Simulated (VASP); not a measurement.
Write the native input for VASP 6.6.1 that does the following.

```yaml
Task: electric field gradients
Functional: r2SCAN
Potentials_or_basis: VASP PAW PBE potentials, release 64 (Mg_sv, O)
Cutoff: 580 eV
k_mesh: 11 × 11 × 11
Occupations: fermi-dirac, width 0.01 eV
Spin: no spin polarisation
Dipole_correction: no
Further_INCAR_settings: ALGO = Normal; EDIFF = 1e-08; NBANDS = 15
```

The system is MgO.

```
CELL_PARAMETERS angstrom
0.00000 2.13515 2.13515
2.13515 0.00000 2.13515
2.13515 2.13515 0.00000
ATOMIC_POSITIONS crystal
Mg 0.00000 0.00000 0.00000
O 0.50000 0.50000 0.50000
```

These files were run (other wordings do the same):

POSCAR

```
MgO
1.0
    0.0000000000      2.1351500000      2.1351500000
    2.1351500000      0.0000000000      2.1351500000
    2.1351500000      2.1351500000      0.0000000000
Mg O
1 1
Direct
    0.0000000000      0.0000000000      0.0000000000
    0.5000000000      0.5000000000      0.5000000000
```

INCAR.step1

```
SYSTEM = MgO
ALGO = Normal
EDIFF = 1E-5
ENCUT = 580
GGA = PE
GGA_COMPAT = .False.
ISMEAR = -1
LASPH = .True.
LCHARG = .False.
LREAL = .False.
LWAVE = .True.
NBANDS = 15
NELM = 120
PREC = Accurate
SIGMA = 0.01
```

INCAR.step2

```
SYSTEM = MgO
ALGO = Normal
EDIFF = 1E-8
ENCUT = 580
GGA_COMPAT = .False.
ISIF = 2
ISMEAR = -1
ISTART = 1
LASPH = .True.
LCHARG = .False.
LEFG = .True.
LMIXTAU = .True.
LREAL = .False.
LWAVE = .False.
METAGGA = R2SCAN
NBANDS = 15
NELM = 120
PREC = Accurate
SIGMA = 0.01
```

KPOINTS

```
k-points
0
Gamma
  11 11 11
  0 0 0
```

Potentials or basis: VASP PAW PBE potentials, release 64 (Mg_sv, O).

Run with:

```bash
$ cat potpaw_PBE.64/Mg_sv/POTCAR potpaw_PBE.64/O/POTCAR > POTCAR
$ cp INCAR.step1 INCAR
$ mpirun -np 1 vasp_std > vasp.out
$ cp INCAR.step2 INCAR
$ mpirun -np 1 vasp_std > vasp.out
```

Results of the run:

The pressure is -7.3 GPa and the band gap on the k mesh is 5.26 eV, direct.

Caveat: the cutoff is under 1.25 times the usual one of these potentials, so pressure, stress and relaxed cells hold a basis-set (Pulay) error; without QUAD_EFG the Cq values of the log hold for a quadrupole moment of 1 mb, not for the nuclei; the PAW data sets were made with another functional, which shifts forces and pressure a little.

Run time: 35 s on 1 thread of Intel(R) Xeon(R) 6975P-C (Granite Rapids), with other jobs on the host, peak memory 0.15 GiB.

Refining the calculation:

A setting needs another look in the VASP run above. ENCUT = 580 eV leaves little margin over the default cutoff (ENMAX) of the Mg_sv potential. An incomplete basis shows most in the stress, where it acts as a false pressure (Pulay stress), and so also in a relaxed cell. The usual choice for stresses is about 1.3 times the largest ENMAX.

The run was repeated with this line in the INCAR, and nothing else changed:

```
ENCUT = 650
```

|  | first run | second run |
| --- | --- | --- |
| pressure (GPa) | -7.29 | -7.17 |
| gap on the k mesh (eV) | 5.26 | 5.25 |

Here the values hardly move, which could only be known by checking.

Both runs used VASP 6.6.1, the later one in a build with local bug fixes that don't change this comparison. The second took 58 s on one core of an Intel Xeon 6975P-C, on a shared host.
